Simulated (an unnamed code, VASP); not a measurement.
## SnTeSe in two plane-wave programs

Aim: how closely do two programs agree when they are given the same cell, functional and k mesh? The cell is taken from a series of runs on this material, whose earlier steps may have relaxed, scaled, displaced or heated it; both programs get it as it stands.

Main program and level: unnamed code; plane waves, with VASP 6.6.1 beside it; PBE.

### 1. The structure

The cell holds 3 atoms: 1 Sn, 1 Se and 1 Te. Cell: a = 3.993 Å, b = 4.113 Å, c = 30.000 Å, α = 90.0°, β = 90.0°, γ = 119.0°. Vacuum lies along c.

As a file:

```
Sn Se Te
1.0
     3.99261    0.00000    0.00000
    -1.99631    3.59601    0.00000
     0.00000    0.00000   30.00000
Sn Se Te
1 1 1
Direct
  0.99734 0.99467 0.33509
  0.33304 0.66607 0.38647
  0.66963 0.33925 0.27510
```

### 2. VASP: zone-centre phonons, PBE

Second derivatives magnify differences that forces hide, and they need a tight electronic threshold.

Lines of VASP's logs that name or quote its potential files are left out.

The input, INCAR:

```
SYSTEM = SnTeSe
PREC = Accurate
ENCUT = 500
EDIFF = 1E-08
NELM = 120
ISMEAR = 1
SIGMA = 0.2
LREAL = .FALSE.
ALGO = Normal
GGA = PE
NBANDS = 19
LORBIT = 11
LWAVE = .FALSE.
LCHARG = .FALSE.
ISIF = 2
LDIPOL = .TRUE.
IDIPOL = 3
DIPOL = 0.5 0.5 0.332
LVHAR = .TRUE.
IBRION = 8
LASPH = .TRUE.
GGA_COMPAT = .FALSE.
NELMDL = -8
KPAR = 2
```

The input, POSCAR:

```
SnTeSe
1.0
    3.9926122787      0.0000000000      0.0000000000
   -1.9963061393      3.5960118072      0.0000000000
    0.0000000000      0.0000000000     30.0000000000
Sn Se Te
1 1 1
Direct
    0.9973364051      0.9946728102      0.3350912354
    0.3330367169      0.6660734339      0.3864741197
    0.6696268779      0.3392537558      0.2751013114
```

The input, KPOINTS:

```
Automatic mesh
0
Gamma
12 12 1
0 0 0
```

Potentials, in the order of the species: Sn_d, Se and Te (PBE family, release 64).

The run is started by

```
$ mpirun -np 2 vasp_std
```

Numbers of over 12 decimals in the logs are rounded to 6 here.

The log of the run:

```text
[banner, memory and clock lines left out]
running    2 mpi-ranks, on    1 nodes
 distrk:  each k-point on    1 cores,    2 groups
 distr:  one band on    1 cores,    1 groups

 POSCAR found type information on POSCAR SnSeTe
 POSCAR found :  3 types and       3 ions
 LDA part: xc-table for (Slater+PW92), standard interpolation
 POSCAR, INCAR and KPOINTS ok, starting setup
 FFT: planning ... GRIDC
 FFT: planning ... GRID_SOFT
 FFT: planning ... GRID
 WAVECAR not read
 entering main loop
       N       E                     dE             d eps       ncg     rms          rms(c)
DAV:   1     0.164374278850E+03    0.16437E+03   -0.99013E+03  1970   0.961E+02
DAV:   2     0.721234688583E+01   -0.15716E+03   -0.15423E+03  2175   0.207E+02
DAV:   3    -0.106361195733E+02   -0.17848E+02   -0.17783E+02  2105   0.806E+01
DAV:   4    -0.111775363370E+02   -0.54142E+00   -0.54009E+00  2285   0.169E+01
DAV:   5    -0.111903658990E+02   -0.12830E-01   -0.12829E-01  2418   0.242E+00
DAV:   6    -0.111904970859E+02   -0.13119E-03   -0.13119E-03  2363   0.229E-01
DAV:   7    -0.111905026670E+02   -0.55811E-05   -0.55805E-05  2472   0.408E-02
DAV:   8    -0.111905027496E+02   -0.82565E-07   -0.82441E-07  2363   0.513E-03    0.549E+00
DAV:   9    -0.109966884764E+02    0.19381E+00   -0.69768E-01  2095   0.643E+00    0.334E+00
DAV:  10    -0.109984147940E+02   -0.17263E-02   -0.39693E-01  1798   0.342E+00    0.994E-01
DAV:  11    -0.109876562929E+02    0.10759E-01   -0.12704E-01  1949   0.165E+00    0.337E-01
DAV:  12    -0.109865944110E+02    0.10619E-02   -0.70192E-03  2024   0.667E-01    0.218E-01
DAV:  13    -0.109866402538E+02   -0.45843E-04   -0.27482E-03  2010   0.225E-01    0.976E-02
DAV:  14    -0.109866259935E+02    0.14260E-04   -0.95843E-04  2153   0.156E-01    0.357E-02
[...]
DAV:  24    -0.109868135958E+02   -0.19403E-05   -0.29223E-08  1780   0.525E-04    0.276E-04
DAV:  25    -0.109868145662E+02   -0.97047E-06   -0.17025E-08  1815   0.453E-04    0.237E-04
DAV:  26    -0.109868148862E+02   -0.32000E-06   -0.61361E-10  1843   0.181E-04    0.177E-04
DAV:  27    -0.109868151730E+02   -0.28674E-06   -0.65743E-10  1493   0.130E-04    0.552E-05
DAV:  28    -0.109868152836E+02   -0.11064E-06    0.69791E-10  1826   0.816E-05    0.831E-05
DAV:  29    -0.109868153280E+02   -0.44416E-07    0.10874E-09  1655   0.506E-05    0.351E-05
DAV:  30    -0.109868153547E+02   -0.26705E-07    0.11653E-09  1742   0.458E-05    0.288E-05
DAV:  31    -0.109868153626E+02   -0.78248E-08    0.12769E-09  1540   0.316E-05
   1 F= -.10986815E+02 E0= -.10987280E+02  d E =0.139510E-02
 Linear response reoptimize wavefunctions to high precision
DAV:   1    -0.109868153648E+02   -0.22414E-08    0.13078E-09  1781   0.138E-05
DAV:   2    -0.109868153647E+02    0.58208E-10    0.13118E-09  1164   0.443E-06
DAV:   3    -0.109868153648E+02   -0.18190E-10    0.13155E-09  1135   0.290E-06
 Linear response DOF=           9
 Linear response progress:
  Degree of freedom:   1/  9
       N       E                     dE             d eps       ncg     rms          rms(c)
RMM:   1    -0.210068647151E+00   -0.21007E+00    0.59927E-01  3327   0.125E+01
RMM:   2    -0.215467120085E+00   -0.53985E-02   -0.14548E-02  5095   0.862E-01    0.774E-02
RMM:   3    -0.215368658343E+00    0.98462E-04   -0.12468E-03  5574   0.242E-01    0.405E-02
RMM:   4    -0.215148532558E+00    0.22013E-03   -0.12399E-04  5759   0.778E-02    0.200E-02
RMM:   5    -0.215027997821E+00    0.12053E-03   -0.21435E-05  5526   0.327E-02    0.519E-03
RMM:   6    -0.215028733350E+00   -0.73553E-06   -0.30760E-06  6231   0.125E-02    0.270E-03
RMM:   7    -0.215038449564E+00   -0.97162E-05   -0.51437E-07  6011   0.491E-03    0.371E-04
RMM:   8    -0.215037409271E+00    0.10403E-05   -0.61362E-08  6363   0.196E-03    0.261E-04
RMM:   9    -0.215038779758E+00   -0.13705E-05   -0.91387E-09  6113   0.864E-04    0.327E-05
RMM:  10    -0.215039074405E+00   -0.29465E-06    0.37715E-08  6515   0.399E-04    0.204E-05
RMM:  11    -0.215039065184E+00    0.92210E-08    0.74953E-09  6335   0.194E-04    0.127E-05
 first order change of Fermi-energy   0.21153E-03
[...]
RMM:   8    -0.801158218375E-01   -0.15375E-05   -0.13017E-07  5813   0.454E-04    0.878E-05
RMM:   9    -0.801159604962E-01   -0.13866E-06    0.20089E-07  6241   0.156E-04    0.407E-05
RMM:  10    -0.801158517223E-01    0.10877E-06    0.80050E-08  5562   0.774E-05    0.909E-06
RMM:  11    -0.801158882452E-01   -0.36523E-07    0.10884E-08  6283   0.279E-05    0.604E-06
RMM:  12    -0.801159218229E-01   -0.33578E-07    0.89815E-09  5716   0.124E-05    0.209E-06
RMM:  13    -0.801159235053E-01   -0.16824E-08    0.52043E-09  5755   0.508E-06    0.810E-07
 first order change of Fermi-energy  -0.38460E-03
 force on displaced ion       2 direction 1 :  -2.195  -0.003   0.001
 Linear response progress:
  Degree of freedom:   5/  9
       N       E                     dE             d eps       ncg     rms          rms(c)
RMM:   1    -0.810492511522E-01   -0.81049E-01    0.84235E-02  3746   0.135E+00
RMM:   2    -0.803051201799E-01    0.74413E-03   -0.26588E-03  2794   0.253E-01    0.832E-02
RMM:   3    -0.804738689039E-01   -0.16875E-03   -0.19214E-04  3157   0.750E-02    0.435E-02
RMM:   4    -0.807249415489E-01   -0.25107E-03   -0.56398E-05  3188   0.423E-02    0.773E-03
[...]
RMM:  11    -0.103207629731E+00   -0.14708E-04   -0.74457E-07  2969   0.190E-03    0.333E-04
RMM:  12    -0.103207475404E+00    0.15433E-06   -0.30092E-07  3457   0.630E-04    0.221E-04
RMM:  13    -0.103207992952E+00   -0.51755E-06   -0.57735E-07  3091   0.919E-04    0.142E-04
RMM:  14    -0.103207254944E+00    0.73801E-06    0.15056E-07  3497   0.238E-04    0.563E-05
[...]
RMM:  18    -0.103204534637E+00    0.57183E-07   -0.24347E-08  3415   0.377E-05    0.696E-06
RMM:  19    -0.103204480379E+00    0.54258E-07   -0.20073E-08  3302   0.235E-05    0.385E-06
RMM:  20    -0.103204541244E+00   -0.60865E-07   -0.52484E-09  3131   0.122E-05    0.123E-06
RMM:  21    -0.103204627950E+00   -0.86706E-07   -0.25619E-09  2988   0.101E-05    0.172E-06
RMM:  22    -0.103204716557E+00   -0.88607E-07    0.32955E-09  3062   0.696E-06    0.108E-06
RMM:  23    -0.103204771346E+00   -0.54789E-07   -0.24422E-09  2865   0.561E-06    0.942E-07
RMM:  24    -0.103204783074E+00   -0.11728E-07   -0.24470E-09  2164   0.483E-06    0.371E-07
RMM:  25    -0.103204786181E+00   -0.31078E-08   -0.34244E-09  1953   0.430E-06    0.983E-08
 first order change of Fermi-energy  -0.50613E+00
 force on displaced ion       2 direction 3 :   0.000   0.337  -7.896
 Linear response progress:
  Degree of freedom:   7/  9
       N       E                     dE             d eps       ncg     rms          rms(c)
RMM:   1    -0.438311114924E-01   -0.43831E-01    0.31225E-02  6328   0.875E-01
RMM:   2    -0.436019893870E-01    0.22912E-03   -0.19961E-03  5011   0.231E-01    0.618E-02
RMM:   3    -0.437196140550E-01   -0.11762E-03   -0.13703E-04  5448   0.678E-02    0.408E-02
RMM:   4    -0.438524669211E-01   -0.13285E-03   -0.22406E-05  5557   0.288E-02    0.118E-02
RMM:   5    -0.438995711173E-01   -0.47104E-04   -0.21815E-06  5941   0.100E-02    0.301E-03
RMM:   6    -0.439002638223E-01   -0.69271E-06   -0.15385E-07  5597   0.351E-03    0.498E-04
RMM:   7    -0.439022025483E-01   -0.19387E-05   -0.33312E-09  5844   0.979E-04    0.237E-04
RMM:   8    -0.439028945214E-01   -0.69197E-06    0.27363E-08  5564   0.373E-04    0.383E-05
RMM:   9    -0.439029057132E-01   -0.11192E-07    0.19339E-08  6246   0.119E-04    0.199E-05
RMM:  10    -0.439028799480E-01    0.25765E-07   -0.23288E-08  5897   0.423E-05    0.827E-06
RMM:  11    -0.439028853822E-01   -0.54342E-08   -0.30019E-08  5517   0.204E-05    0.406E-06
 first order change of Fermi-energy   0.92273E-04
 force on displaced ion       3 direction 1 :  -1.711   0.001  -0.002
 Linear response progress:
  Degree of freedom:   8/  9
       N       E                     dE             d eps       ncg     rms          rms(c)
RMM:   1    -0.445682703459E-01   -0.44568E-01    0.35055E-02  3677   0.895E-01
RMM:   2    -0.443748389503E-01    0.19343E-03   -0.21130E-03  2948   0.230E-01    0.647E-02
RMM:   3    -0.444805380096E-01   -0.10570E-03   -0.14169E-04  3237   0.683E-02    0.430E-02
RMM:   4    -0.446071206696E-01   -0.12658E-03   -0.24246E-05  3224   0.293E-02    0.125E-02
RMM:   5    -0.446565008989E-01   -0.49380E-04   -0.35201E-06  3317   0.113E-02    0.367E-03
RMM:   6    -0.446546814479E-01    0.18195E-05   -0.46829E-07  3108   0.379E-03    0.209E-03
RMM:   7    -0.446560090928E-01   -0.13276E-05   -0.88452E-08  3228   0.223E-03    0.395E-04
RMM:   8    -0.446575025420E-01   -0.14934E-05   -0.11112E-08  3399   0.640E-04    0.189E-04
RMM:   9    -0.446582086482E-01   -0.70611E-06    0.30514E-08  3220   0.295E-04    0.373E-05
RMM:  10    -0.446582272230E-01   -0.18575E-07    0.89001E-08  3488   0.993E-05    0.222E-05
RMM:  11    -0.446582004224E-01    0.26801E-07   -0.16498E-08  3409   0.605E-05    0.106E-05
RMM:  12    -0.446582518794E-01   -0.51457E-07   -0.38451E-08  3520   0.394E-05    0.743E-06
RMM:  13    -0.446582594851E-01   -0.76057E-08    0.24087E-09  3305   0.347E-05    0.418E-06
 first order change of Fermi-energy   0.22535E+00
 force on displaced ion       3 direction 2 :  -0.000  -2.175  -0.240
 Linear response progress:
  Degree of freedom:   9/  9
       N       E                     dE             d eps       ncg     rms          rms(c)
RMM:   1    -0.787902561438E-01   -0.78790E-01    0.42223E-02  3724   0.131E+00
RMM:   2    -0.701304384496E-01    0.86598E-02   -0.75421E-03  3259   0.410E-01    0.178E-01
RMM:   3    -0.690831233509E-01    0.10473E-02   -0.48253E-03  3228   0.253E-01    0.142E-01
RMM:   4    -0.677808792612E-01    0.13022E-02   -0.53051E-04  2933   0.104E-01    0.554E-02
RMM:   5    -0.677935445611E-01   -0.12665E-04   -0.12105E-04  3171   0.480E-02    0.253E-02
RMM:   6    -0.678616914798E-01   -0.68147E-04   -0.12057E-05  3350   0.169E-02    0.133E-02
RMM:   7    -0.679571058412E-01   -0.95414E-04   -0.66279E-06  3079   0.106E-02    0.226E-03
RMM:   8    -0.679759478149E-01   -0.18842E-04   -0.10416E-06  3505   0.415E-03    0.164E-03
RMM:   9    -0.680244604758E-01   -0.48513E-04   -0.13790E-06  3048   0.337E-03    0.835E-04
RMM:  10    -0.680390810852E-01   -0.14621E-04   -0.51545E-07  3228   0.167E-03    0.537E-04
RMM:  11    -0.680526187552E-01   -0.13538E-04   -0.84877E-07  2985   0.198E-03    0.263E-04
RMM:  12    -0.680535699606E-01   -0.95121E-06   -0.35597E-08  3401   0.674E-04    0.182E-04
RMM:  13    -0.680538565513E-01   -0.28659E-06   -0.99405E-08  3041   0.916E-04    0.826E-05
RMM:  14    -0.680531870059E-01    0.66955E-06   -0.37619E-07  3464   0.304E-04    0.600E-05
RMM:  15    -0.680516982216E-01    0.14888E-05    0.25585E-07  3043   0.359E-04    0.323E-05
RMM:  16    -0.680513601870E-01    0.33803E-06   -0.29128E-08  3405   0.106E-04    0.173E-05
RMM:  17    -0.680508453849E-01    0.51480E-06   -0.54270E-08  3248   0.750E-05    0.752E-06
RMM:  18    -0.680506683035E-01    0.17708E-06    0.14092E-08  3295   0.438E-05    0.485E-06
RMM:  19    -0.680506036423E-01    0.64661E-07   -0.52563E-09  3333   0.232E-05    0.204E-06
RMM:  20    -0.680506639845E-01   -0.60342E-07    0.88669E-09  3438   0.940E-06    0.119E-06
RMM:  21    -0.680507512057E-01   -0.87221E-07   -0.10556E-09  2953   0.741E-06    0.102E-06
RMM:  22    -0.680508160314E-01   -0.64826E-07   -0.46651E-09  2980   0.423E-06    0.695E-07
RMM:  23    -0.680508707886E-01   -0.54757E-07    0.17497E-09  2801   0.377E-06    0.313E-07
RMM:  24    -0.680508773769E-01   -0.65883E-08   -0.31325E-09  2233   0.242E-06    0.175E-07
 first order change of Fermi-energy  -0.11853E+01
 force on displaced ion       3 direction 3 :  -0.000  -0.263  -6.371
 Linear response finished
```

OUTCAR, selected parts (step 2):

```text
ion  position               nearest neighbor table
   1  0.997  0.995  0.335-   2 2.79   2 2.79   2 2.86   3 2.96   3 2.96   3 2.97
   2  0.333  0.666  0.386-   1 2.79   1 2.79   1 2.86
   3  0.670  0.339  0.275-   1 2.96   1 2.96   1 2.97

  LATTYP: Found a base centered orthorhombic cell.
 ALAT       =     3.9926122787
 B/A-ratio  =     1.8013328398
 C/A-ratio  =     7.5138776084

 Subroutine GETGRP returns: Found  2 space group operations
 (whereof  2 operations were pure point group operations)

The static configuration has the point symmetry C_1h.

 Found     43 irreducible k-points:

   k-points           NKPTS =     43   k-points in BZ     NKDIM =     43   number of bands    NBANDS=     19

   dimension x,y,z NGX =    30 NGY =   30 NGZ =  224
   dimension x,y,z NGXF=    60 NGYF=   60 NGZF=  448

   ENCUT  =  500.0 eV  36.75 Ry    6.06 a.u.   7.28  7.50 54.70*2*pi/ulx,y,z

   NELECT =      26.0000    total number of electrons

 k-points in reciprocal lattice and weights: Automatic mesh
   0.00000000  0.00000000  0.00000000       0.007
   0.08333333  0.00000000  0.00000000       0.028
   0.16666667  0.00000000  0.00000000       0.028
   0.25000000  0.00000000  0.00000000       0.028
   0.33333333  0.00000000  0.00000000       0.028
   0.41666667  0.00000000  0.00000000       0.028
   0.50000000  0.00000000  0.00000000       0.014
   0.00000000  0.08333333  0.00000000       0.014
   0.08333333  0.08333333  0.00000000       0.028
[...]
0.16666667  0.41666667  0.00000000       0.014
   0.00000000  0.50000000  0.00000000       0.007

 dipolmoment           0.000000      0.000000      0.030349 electrons x Angstroem

 average (electrostatic) potential at core
       1-110.4475       2 -61.1929       3 -97.1036

  Total       -0.6089505     -1.2905200      0.0245173     -0.0000000     -0.0009272     -0.0000000
  in kB       -2.2651297     -4.8003821      0.0911976     -0.0000000     -0.0034489     -0.0000000
  external PRESSURE =      -2.3247714 kB  Pullay stress =       0.0000000 kB

  energy-cutoff  :      500.00
  volume of cell :      430.72
      direct lattice vectors                 reciprocal lattice vectors
     3.992612279  0.000000000  0.000000000     0.250462587  0.139042925  0.000000000
    -1.996306139  3.596011807  0.000000000     0.000000000  0.278085850  0.000000000
     0.000000000  0.000000000 30.000000000     0.000000000  0.000000000  0.033333333

 POSITION                                       TOTAL-FORCE (eV/Angst)
 -----------------------------------------------------------------------------------
      1.99631      3.57686     10.05274         0.000000      0.000265     -0.003505
     -0.00000      2.39521     11.59422        -0.000000     -0.000336      0.012694
      1.99631      1.21996      8.25304         0.000000      0.000072     -0.009189
 -----------------------------------------------------------------------------------
    total drift:                                0.000000     -0.000166     -0.000566

 Eigenvectors and eigenvalues of the dynamical matrix
 ----------------------------------------------------

   1 f  =    5.927300 THz    37.242325 2PiTHz  197.713448 cm-1    24.513332 meV
             X         Y         Z           dx          dy          dz
      1.996306  3.576855 10.052737     0.000000    0.033226   -0.571446
     -0.000000  2.395208 11.594224    -0.000000   -0.055359    0.786859
      1.996306  1.219961  8.253039     0.000000    0.011264    0.223622

   2 f  =    3.869027 THz    24.309811 2PiTHz  129.056835 cm-1    16.001001 meV
             X         Y         Z           dx          dy          dz
      1.996306  3.576855 10.052737     0.000000    0.087793    0.278101
     -0.000000  2.395208 11.594224    -0.000000   -0.014472    0.438891
      1.996306  1.219961  8.253039    -0.000000   -0.073507   -0.846590

   3 f  =    3.502933 THz    22.009576 2PiTHz  116.845264 cm-1    14.486960 meV
             X         Y         Z           dx          dy          dz
      1.996306  3.576855 10.052737     0.734309    0.000000   -0.000000
     -0.000000  2.395208 11.594224    -0.647472   -0.000000   -0.000000
      1.996306  1.219961  8.253039    -0.203890   -0.000000    0.000000

   4 f  =    3.141479 THz    19.738497 2PiTHz  104.788471 cm-1    12.992109 meV
             X         Y         Z           dx          dy          dz
      1.996306  3.576855 10.052737     0.000000   -0.779264    0.014738
     -0.000000  2.395208 11.594224    -0.000000    0.500167    0.092861
      1.996306  1.219961  8.253039    -0.000000    0.359405   -0.067585

   5 f  =    2.435725 THz    15.304109 2PiTHz   81.247027 cm-1    10.073343 meV
             X         Y         Z           dx          dy          dz
      1.996306  3.576855 10.052737    -0.000000   -0.134629    0.012780
     -0.000000  2.395208 11.594224    -0.000000   -0.709264   -0.024821
      1.996306  1.219961  8.253039     0.000000    0.687828   -0.070228

   6 f  =    2.206328 THz    13.862767 2PiTHz   73.595177 cm-1     9.124635 meV
             X         Y         Z           dx          dy          dz
      1.996306  3.576855 10.052737     0.304198   -0.000000    0.000000
     -0.000000  2.395208 11.594224     0.582385   -0.000000   -0.000000
      1.996306  1.219961  8.253039    -0.753851    0.000000   -0.000000

   7 f/i=    0.002586 THz     0.016246 2PiTHz    0.086250 cm-1     0.010694 meV
             X         Y         Z           dx          dy          dz
      1.996306  3.576855 10.052737     0.000000    0.604742    0.000225
     -0.000000  2.395208 11.594224     0.000000    0.492307    0.000260
      1.996306  1.219961  8.253039     0.000000    0.626036    0.000149

   8 f/i=    0.011326 THz     0.071161 2PiTHz    0.377782 cm-1     0.046839 meV
             X         Y         Z           dx          dy          dz
      1.996306  3.576855 10.052737     0.606839   -0.000000    0.000000
     -0.000000  2.395208 11.594224     0.491536   -0.000000    0.000000
      1.996306  1.219961  8.253039     0.624610   -0.000000    0.000000

   9 f/i=    1.263407 THz     7.938222 2PiTHz   42.142732 cm-1     5.225031 meV
             X         Y         Z           dx          dy          dz
      1.996306  3.576855 10.052737     0.000000   -0.009900   -0.771835
     -0.000000  2.395208 11.594224     0.000000    0.033722   -0.423070
      1.996306  1.219961  8.253039    -0.000000   -0.016390   -0.473053

 ELASTIC MODULI CONTR FROM IONIC RELAXATION (kBar)
 Direction    XX          YY          ZZ          XY          YZ          ZX
 --------------------------------------------------------------------------------
 XX         -57.8502    -28.8144    -74.6462     -0.0000      3.9788      0.0000
 YY         -28.8144    -30.1342    -56.6780     -0.0000     -6.0610     -0.0000
 ZZ         -74.6462    -56.6780   -139.1617     -0.0000     -5.9132     -0.0000
 XY          -0.0000     -0.0000     -0.0000     -0.4886     -0.0000     -2.3116
 YZ           3.9788     -6.0610     -5.9132     -0.0000    -25.0823     -0.0000
 ZX           0.0000     -0.0000     -0.0000     -2.3116     -0.0000    -57.6380
 --------------------------------------------------------------------------------

 vacuum level on the upper side and lower side of the slab         2.333         1.951
```

Energies printed during the response cycles are not total energies of the cell.

### Correction: the dipole correction in a response run

The input of VASP's phonon run in step 2 combines linear response (IBRION = 8) with the dipole correction (LDIPOL). VASP doesn't warn of that, but in this version the combination can spoil the modes that move atoms along the normal. The modes show it: a free slab can be moved in any direction at no cost, so three of them must be zero, yet only two lie within 10 cm⁻¹ of zero.

The rerun leaves the dipole correction out. Changes to INCAR:

```diff
-LDIPOL = .TRUE.
-IDIPOL = 3
-DIPOL = 0.5 0.5 0.332
-LVHAR = .TRUE.
-KPAR = 2
+KPAR = 16
```

KPAR shares the k points among the ranks. The runs side by side:

| run | LDIPOL |
| --- | --- |
| first run | on |
| rerun | off |
| finite displacements | on |

The modes in cm⁻¹, with imaginary ones negative and each column sorted, so that a row need not be the same vibration throughout:

| no. | first run | rerun | finite displacements |
| --- | --- | --- | --- |
| 1 | -42.1 | -0.4 | -0.2 |
| 2 | -0.4 | -0.2 | -0.1 |
| 3 | -0.1 | -0.1 | -0.1 |
| 4 | 73.6 | 73.6 | 73.6 |
| 5 | 81.2 | 81.3 | 81.2 |
| 6 | 104.8 | 104.7 | 104.7 |
| 7 | 116.8 | 116.8 | 117.0 |
| 8 | 129.1 | 132.7 | 132.7 |
| 9 | 197.7 | 203.6 | 203.7 |

Finite displacements (IBRION = 6) are an independent check, and do work with the dipole correction. Row by row, the rerun and that check differ by at most 0.3 cm⁻¹. The first run was on 2 MPI ranks of Intel Xeon Platinum 8488C (Sapphire Rapids), shared host. The new runs used another build of VASP 6.6.1, on 16 MPI ranks of AMD EPYC (Zen 3) in a virtual machine, shared host.

Row by row, the first run and the rerun differ most at no. 1 (-42.1 against -0.4 cm⁻¹) and no. 9 (197.7 against 203.6 cm⁻¹). The new values replace the first ones. The other numbers above are still those of the first settings.

(Part 1 of 2 ends here.)

[Lines on the potential files, build, host, timing and source positions are cut from VASP's logs without a mark.]

[Logs are printed without paths, hosts, clocks, repeated set-up lines and the standing remarks that a program may print on its own settings, such as how far it seeks lower states.]

[Hosts, paths, dates, database ids (printed as entryN), source tags and the programs' standing remarks are cut or masked in the printed files.]

[VASP runs that did not converge can be left out without a line of their own.]
